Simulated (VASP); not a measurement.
Here is a VASP 6.6.1 calculation.

The input POSCAR:

```
PbO
1.0
    3.1793716482      0.0000000000      0.0000000000
    0.0000000000      3.1793716482      0.0000000000
    0.0000000000      0.0000000000      3.1793716482
Pb O
1 1
Direct
    0.0000000000      0.0000000000      0.0000000000
    0.5000000000      0.5000000000      0.5000000000
```

The input INCAR.step1:

```
SYSTEM = PbO
PREC = Accurate
ENCUT = 500
EDIFF = 1E-8
ISMEAR = 0
SIGMA = 0.01
LREAL = .False.
LASPH = .True.
NELM = 80
ALGO = Normal
LWAVE = .True.
LCHARG = .False.
GGA = CA
```

INCAR.step2

```
SYSTEM = PbO
PREC = Accurate
ENCUT = 500
EDIFF = 1E-8
ISMEAR = 0
SIGMA = 0.01
LREAL = .False.
LASPH = .True.
NELM = 1
ALGO = Exact
LWAVE = .True.
LCHARG = .False.
GGA = CA
NBANDS = 71
LOPTICS = .True.
ISTART = 1
```

File INCAR.step3:

```
SYSTEM = PbO
PREC = Accurate
ENCUT = 500
EDIFF = 1E-8
ISMEAR = 0
SIGMA = 0.01
LREAL = .False.
LASPH = .True.
ALGO = EVGW0
LWAVE = .False.
LCHARG = .False.
GGA = CA
NELMGW = 1
NBANDS = 71
ENCUTGW = 80.0
NOMEGA = 48
PRECFOCK = Fast
ISTART = 1
NBANDSGW = 19
```

The input KPOINTS:

```
regular mesh
0
Gamma
  4 4 4
  0 0 0
```

Potentials or basis: VASP PAW LDA potentials, release 64 (Pb_d_GW, O_GW).

Command:

```sh
$ cat potpaw_LDA.64/Pb_d_GW/POTCAR potpaw_LDA.64/O_GW/POTCAR > POTCAR
$ cp INCAR.step1 INCAR
$ mpirun -np 1 vasp_std > vasp.out
$ cp INCAR.step2 INCAR
$ mpirun -np 1 vasp_std > vasp.out
$ cp INCAR.step3 INCAR
$ mpirun -np 1 vasp_std > vasp.out
```

Q: What does it give for the quasiparticle gap?

A: 1.17 eV.

Q: Estimate the least direct quasiparticle gap.

A: 1.38 eV.

Q: Estimate the band gap of the starting levels on the mesh.

A: 0.67 eV.

Q: What does it give for the least direct gap of the starting levels on the mesh?

A: 0.80 eV.

Caveat: the k points lie up to 0.49 Å⁻¹ apart; screening cutoff and mesh are small and nothing is extrapolated, so the quasiparticle values aren't converged; the structure was generated, so it needn't be the stable form of PbO; spin-orbit coupling is left out, which moves the levels of the heavy elements.

Follow-up:

There is a warning in the output of the VASP run above:

```
Automatic setting of frequency mesh for GW failed. Frequency mesh
properly not suitable for determining QP energies. Consider
increasing number of kpoints.
```

The frequency grid, with NOMEGA = 48 and OMEGAMAX left to VASP, is too coarse for a Kohn–Sham gap of 0.67 eV. The warning speaks of k-points, but it appears when OMEGAMAX/NOMEGA is more than about half the Kohn–Sham gap, and a denser frequency grid ends it on the same k mesh.

So the calculation was run again with these lines in the INCAR, all else as before:

```
NOMEGA = 112
OMEGAMAX = 30
```

The warning no longer appears. A third run, with NOMEGA = 208, tests whether that is enough.

|  | first run | second run | third run |
| --- | --- | --- | --- |
| quasiparticle gap (eV) | 1.17 | 0.66 | 0.63 |
| least direct quasiparticle gap (eV) | 1.38 | 1.29 | 1.27 |

The coarse grid made the gap 0.51 eV wider than the second run's. Refining further moves it by only 0.03 eV, so about 0.63 eV is the value to keep from these settings. The k mesh, the bands and the response cutoff are unchanged, so this says nothing about their convergence.

All runs used VASP 6.6.1, the later ones in a build with local bug fixes that don't change this comparison. The second took 61 s on one core of an Intel Xeon 6975P-C, on a shared host.
